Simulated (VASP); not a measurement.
Set up this calculation in VASP 6.6.1, as the native input.

* Task: G0W0 quasiparticle levels
* Functional: LDA
* Potentials or basis: VASP PAW LDA potentials, release 64 (Tl_d_GW, Br_GW)
* Cutoff: 450 eV
* k mesh: 3 × 3 × 3
* Occupations: gaussian, width 0.01 eV
* Spin: no spin polarisation
* Cutoff of the response function: 200
* Frequency points: 48
* Empty bands: 404
* GW scheme: G0W0
* GW iterations: 1
* Further INCAR settings: ALGO = EVGW0; EDIFF = 1e-08; NBANDS = 415

The system is TlBr.

```xyz
2
Lattice="3.9800 0.0000 0.0000 0.0000 3.9800 0.0000 0.0000 0.0000 3.9800" Properties=species:S:1:pos:R:3 pbc="T T T"
Tl    0.0000    0.0000    0.0000
Br    1.9900    1.9900    1.9900
```

The input as run:

POSCAR

```
TlBr
1.0
    3.9800000000      0.0000000000      0.0000000000
    0.0000000000      3.9800000000      0.0000000000
    0.0000000000      0.0000000000      3.9800000000
Tl Br
1 1
Direct
    0.0000000000      0.0000000000      0.0000000000
    0.5000000000      0.5000000000      0.5000000000
```

INCAR.step1

```
SYSTEM = TlBr
PREC = Accurate ; ENCUT = 450
EDIFF = 1E-8 ; ISMEAR = 0
SIGMA = 0.01 ; LREAL = .FALSE.
LASPH = .TRUE. ; NELM = 80
ALGO = Fast ; LWAVE = .TRUE.
LCHARG = .FALSE. ; GGA = CA
```

INCAR.step2

```
SYSTEM = TlBr
PREC = Accurate ; ENCUT = 450
EDIFF = 1E-8 ; ISMEAR = 0
SIGMA = 0.01 ; LREAL = .FALSE.
LASPH = .TRUE. ; NELM = 1
ALGO = Exact ; LWAVE = .TRUE.
LCHARG = .FALSE. ; GGA = CA
NBANDS = 415 ; LOPTICS = .TRUE.
ISTART = 1
```

INCAR.step3

```
SYSTEM = TlBr
PREC = Accurate ; ENCUT = 450
EDIFF = 1E-8 ; ISMEAR = 0
SIGMA = 0.01 ; LREAL = .FALSE.
LASPH = .TRUE. ; ALGO = EVGW0
LWAVE = .FALSE. ; LCHARG = .FALSE.
GGA = CA ; NELMGW = 1
NBANDS = 415 ; ENCUTGW = 200
NOMEGA = 48 ; PRECFOCK = Fast
ISTART = 1 ; NBANDSGW = 19
```

KPOINTS

```
regular mesh
0
G
  3 3 3
  0 0 0
```

Potentials or basis: VASP PAW LDA potentials, release 64 (Tl_d_GW, Br_GW).

Command:

```bash
$ cat potpaw_LDA.64/Tl_d_GW/POTCAR potpaw_LDA.64/Br_GW/POTCAR > POTCAR
$ cp INCAR.step1 INCAR
$ mpirun -np 1 vasp_std > vasp.out
$ cp INCAR.step2 INCAR
$ mpirun -np 1 vasp_std > vasp.out
$ cp INCAR.step3 INCAR
$ mpirun -np 1 vasp_std > vasp.out
```

It gave:

```yaml
Band_gap_on_the_k_mesh_mean-field_level: 3.50 eV, direct
Quasiparticle_gap: 5.39 eV
Least_direct_quasiparticle_gap: 5.39 eV
```

Caveat: the k mesh is coarse (spacing up to 0.53 Å⁻¹), so the values aren't converged; screening cutoff and mesh are small and nothing is extrapolated, so the quasiparticle values aren't converged; spin-orbit coupling is left out, which as a rule narrows the gap of such compounds by several tenths of an eV; an odd mesh through Γ misses points on the zone boundary, where band edges often lie.

It took 4.1 min on 1 thread of Intel(R) Xeon(R) Platinum 8259CL CPU @ 2.50GHz (Skylake/Cascade Lake) (shared host), peak memory 0.69 GiB.

A second look at the settings:

The output of the VASP run above holds a warning:

```
Automatic setting of frequency mesh for GW failed. Frequency mesh
properly not suitable for determining QP energies. Consider
increasing number of kpoints.
```

The frequency grid, with NOMEGA = 48 and OMEGAMAX left to VASP, is too coarse for a Kohn–Sham gap of 3.50 eV. The warning speaks of k-points, but it appears when OMEGAMAX/NOMEGA is more than about half the Kohn–Sham gap, and a denser frequency grid ends it on the same k mesh.

So the calculation was run again with these lines in the INCAR, all else as before:

```
NOMEGA = 96
OMEGAMAX = 30
```

The warning no longer appears. A third run, with NOMEGA = 192, tests whether that is enough.

|  | first run | second run | third run |
| --- | --- | --- | --- |
| quasiparticle gap (eV) | 5.39 | 4.75 | 4.75 |

The coarse grid made the gap 0.64 eV too wide. Refining further doesn't move it, so about 4.75 eV is the value to keep from these settings. The k mesh, the bands and the response cutoff are unchanged, so this says nothing about their convergence.

All runs used VASP 6.6.1, the later ones in a build with local bug fixes that don't change this comparison. The second took 233 s on one core of an Intel Xeon 6975P-C, on a shared host.
